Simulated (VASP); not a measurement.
# AlN (Fm-3m) in VASP: settings compared, part 3 of 3

VASP 6.6.1.

## 6. Single point, PBEsol

INCAR

```
  PREC = Accurate
  ENCUT = 520
  EDIFF = 1E-6
  ISMEAR = 0
  SIGMA = 0.02
  LREAL = False
  LASPH = True
  NELM = 80
  ALGO = Normal
  ISIF = 2
  LWAVE = False
  LCHARG = True
  GGA = PS
  LELF = True
  LVHAR = True
```

KPOINTS

```
Automatic mesh
0
Gamma
  10 10 10
```

POSCAR

```
AlN
1.0
    0.0000000000      2.0345180000      2.0345180000
    2.0345180000      0.0000000000      2.0345180000
    2.0345180000      2.0345180000      0.0000000000
Al N
1 1
Direct
    0.5000000000      0.5000000000      0.5000000000
    0.0000000000      0.0000000000      0.0000000000
```

Potentials or basis: VASP PAW PBE potentials, release 64 (Al, N).

Launch:

```
cat potpaw_PBE.64/Al/POTCAR potpaw_PBE.64/N/POTCAR > POTCAR
mpirun -np 1 vasp_std > vasp.out
```

OUTCAR:

```text
PREC = Accurate
   ENCUT = 520
   EDIFF = 1E-6
   ISMEAR = 0
   LREAL = False
   LASPH = True
   NELM = 80
   ISIF = 2
   GGA = PS

 ion  position               nearest neighbor table
   1  0.500  0.500  0.500-   2 2.03   2 2.03   2 2.03   2 2.03   2 2.03   2 2.03
   2  0.000  0.000  0.000-   1 2.03   1 2.03   1 2.03   1 2.03   1 2.03   1 2.03

  LATTYP: Found a face centered cubic cell.
 ALAT       =     4.0690360000

  Lattice vectors:

 A1 = (   0.0000000000,   2.0345180000,   2.0345180000)
 A2 = (   2.0345180000,   0.0000000000,   2.0345180000)
 A3 = (   2.0345180000,   2.0345180000,   0.0000000000)

Analysis of symmetry for initial positions (statically):
=====================================================================
 Subroutine PRICEL returns:
 Original cell was already a primitive cell.

 Routine SETGRP: Setting up the symmetry group for a
 face centered cubic supercell.

 Subroutine GETGRP returns: Found 48 space group operations
 (whereof 48 operations were pure point group operations)
 out of a pool of 48 trial point group operations.

The static configuration has the point symmetry O_h .

Analysis of symmetry for dynamics (positions and initial velocities):
=====================================================================
 Subroutine PRICEL returns:
 Original cell was already a primitive cell.

 Routine SETGRP: Setting up the symmetry group for a
 face centered cubic supercell.

 Subroutine GETGRP returns: Found 48 space group operations
 (whereof 48 operations were pure point group operations)
 out of a pool of 48 trial point group operations.

The dynamic configuration has the point symmetry O_h .

 Subroutine INISYM returns: Found 48 space group operations
 (whereof 48 operations are pure point group operations),
 and found     1 'primitive' translations

----------------------------------------------------------------------------------------

                                     Primitive cell

[... 110 lines left out ...]
     AMIX_MAG =   1.60;   BMIX_MAG =  1.00
  volume/ion in A,a.u.               =       8.42        56.83
  Fermi-wavevector in a.u.,A,eV,Ry     =   1.277321  2.413786 22.198561  1.631548
  Thomas-Fermi vector in A             =   2.409927
   LORBIT       =      0    0 simple, 1 ext, 2 COOP (PROOUT), +10 PAW based schemes
   GGA     = PS    functional components
   LHFCALC =     F    Hartree Fock is set to
   AEXX    =    0.0000 exact exchange contribution
   IVDW    =     0    specifies the selected vdW correction
   LEPSILON=     F    determine dielectric tensor
   LRPA    =     F    only Hartree local field effects (RPA)
 non-spin polarized calculation
 Gauss-broadening in eV      SIGMA  =   0.02
  energy-cutoff  :      520.00
  volume of cell :       16.84
 maximum number of plane-waves:       469
 NGX is ok and might be reduce to    24
   NGX = 11   NGY = 11   NGZ = 11

 number of electron       7.9999999 magnetization

 Free energy of the ion-electron system (eV)
  ---------------------------------------------------
  ext. energy  EPLUGINS =         0.00000000
  ---------------------------------------------------
  free energy    TOTEN  =       -15.44480666 eV

  energy without entropy =      -15.44480666  energy(sigma->0) =      -15.44480666

 E-fermi :   9.7773     XC(G=0): -12.3630

 val. band max:        9.6413591959   @ k =   0.0000   0.0000   0.0000
 cond. band min:      14.0160523881   @ k =   0.5000   0.5000   0.0000
 fundamental gap:      4.3746931922
 Fermi energy:         9.7772556425

 k-point     1 :       0.0000    0.0000    0.0000
  band No.  band energies     occupation
      1      -7.7364      2.00000
      2       9.6414      2.00000
      3       9.6414      2.00000
      4       9.6414      2.00000
      5      15.0399      0.00000
      6      21.6070      0.00000
      7      21.6070      0.00000
      8      21.6070      0.00000
[... 243 lines left out ...]
 k-point    24 :       0.4000    0.3000    0.0000
  band No.  band energies     occupation
      1      -4.7573      2.00000
      2       3.8347      2.00000
      3       6.8661      2.00000
      4       7.3821      2.00000
      5      15.5771      0.00000
      6      16.3867      0.00000
      7      21.5630      0.00000
      8      24.9222      0.00000

 [... further k-points ...]
[... 5 lines left out ...]
  --------------------------------------------------------------------------------------
  -------------------------------------------------------------------------------------
  Total       -0.4806249     -0.4806249     -0.4806249      0.0000000      0.0000000     -0.0000000
  in kB      -45.7195819    -45.7195819    -45.7195819      0.0000000      0.0000000     -0.0000000
  external PRESSURE =     -45.7195819 kB  Pullay stress =       0.0000000 kB

 VOLUME and BASIS-vectors are now :
 -----------------------------------------------------------------------------
  energy-cutoff  :      520.00
  volume of cell :       16.84
      direct lattice vectors                 reciprocal lattice vectors
     0.000000000  2.034518000  2.034518000    -0.245758455  0.245758455  0.245758455
     2.034518000  0.000000000  2.034518000     0.245758455 -0.245758455  0.245758455
     2.034518000  2.034518000  0.000000000     0.245758455  0.245758455 -0.245758455

 POSITION                                       TOTAL-FORCE (eV/Angst)
 -----------------------------------------------------------------------------------
      2.03452      2.03452      2.03452         0.000000      0.000000      0.000000
      0.00000      0.00000      0.00000        -0.000000     -0.000000     -0.000000
 -----------------------------------------------------------------------------------
    total drift:                                0.000000     -0.000000     -0.000000

  FREE ENERGIE OF THE ION-ELECTRON SYSTEM (eV)
  ---------------------------------------------------
  free  energy   TOTEN  =       -15.4448066573 eV

  energy  without entropy=      -15.4448066573  energy(sigma->0) =      -15.44480666
```

OSZICAR:

```text
N       E                     dE             d eps       ncg     rms          rms(c)
DAV:   1     0.633300152021E+01    0.63330E+01   -0.41698E+03   768   0.911E+02
DAV:   2    -0.167155201891E+02   -0.23049E+02   -0.22486E+02  1144   0.124E+02
DAV:   3    -0.170414474937E+02   -0.32593E+00   -0.32593E+00   872   0.191E+01
DAV:   4    -0.170421127479E+02   -0.66525E-03   -0.66525E-03  1144   0.791E-01
DAV:   5    -0.170421132389E+02   -0.49091E-06   -0.49091E-06   824   0.172E-02    0.721E+00
DAV:   6    -0.154874451375E+02    0.15547E+01   -0.79132E+00   848   0.186E+01    0.274E+00
DAV:   7    -0.154584796121E+02    0.28966E-01   -0.11081E-01   904   0.302E+00    0.170E+00
DAV:   8    -0.154448286961E+02    0.13651E-01   -0.10965E-02   768   0.128E+00    0.259E-01
DAV:   9    -0.154447899234E+02    0.38773E-04   -0.33830E-04  1128   0.140E-01    0.144E-01
DAV:  10    -0.154448074962E+02   -0.17573E-04   -0.20467E-05   840   0.492E-02    0.255E-02
DAV:  11    -0.154448066573E+02    0.83898E-06   -0.13786E-06   600   0.908E-03
   1 F= -.15444807E+02 E0= -.15444807E+02  d E =-.300777E-24
```

Wall time 3.2 s (1 thread of Intel Xeon 6975P-C (Granite Rapids), shared host); peak memory 0.13 GiB.

What came out:

```
Free energy            : -15.4448 eV
Pressure               : -4.6 GPa
Band gap on the k mesh : 4.37 eV, indirect (least direct gap 5.40 eV)
```

Levels at points of the mesh, in eV from the valence-band top:
| k point | band 1 | band 2 | band 3 | band 4 | band 5 | band 6 | band 7 | band 8 |
| --- | --- | --- | --- | --- | --- | --- | --- | --- |
| (0.00, 0.00, 0.00) | -17.38 | 0.00 | 0.00 | 0.00 | 5.40 | 11.97 | 11.97 | 11.97 |
| (0.50, 0.00, 0.00) | -14.15 | -8.24 | -1.06 | -1.06 | 5.92 | 10.75 | 10.75 | 12.97 |
| (0.50, 0.50, 0.00) | -13.18 | -7.32 | -2.77 | -2.77 | 4.37 | 5.17 | 13.74 | 16.86 |

Caveat: the PAW data sets were made with another functional, which shifts forces and pressure a little. A k mesh can miss the band edges.

## 7. Overview

```tsv
task	level	cell	k mesh	cutoff (eV)	mesh quality	gap on the mesh (eV)	pressure (GPa)	relaxed volume (Å³/atom)
relaxation of cell and atoms	PBE	relaxed	10 × 10 × 10	600	not flagged	4.43	0.0	8.42
relaxation of cell and atoms	PBE+D3(BJ)	relaxed	10 × 10 × 10	600	not flagged	4.68	0.0	8.20
relaxation of cell and atoms	PBEsol	relaxed	4 × 4 × 4	600	coarse	4.49	0.0	8.27
single point	PBEsol	as given	10 × 10 × 10	520	not flagged	4.37	-4.6	-
```

Alike in all rows: potentials or basis VASP PAW PBE potentials, release 64 (Al, N); no spin polarisation; smearing gaussian 0.02 eV.

Caveats: some runs use coarse meshes; the PAW data sets were made with another functional, which shifts forces and pressure a little (some runs).

Total energies depend on the potentials used, so only differences within one code and one set of settings carry meaning.
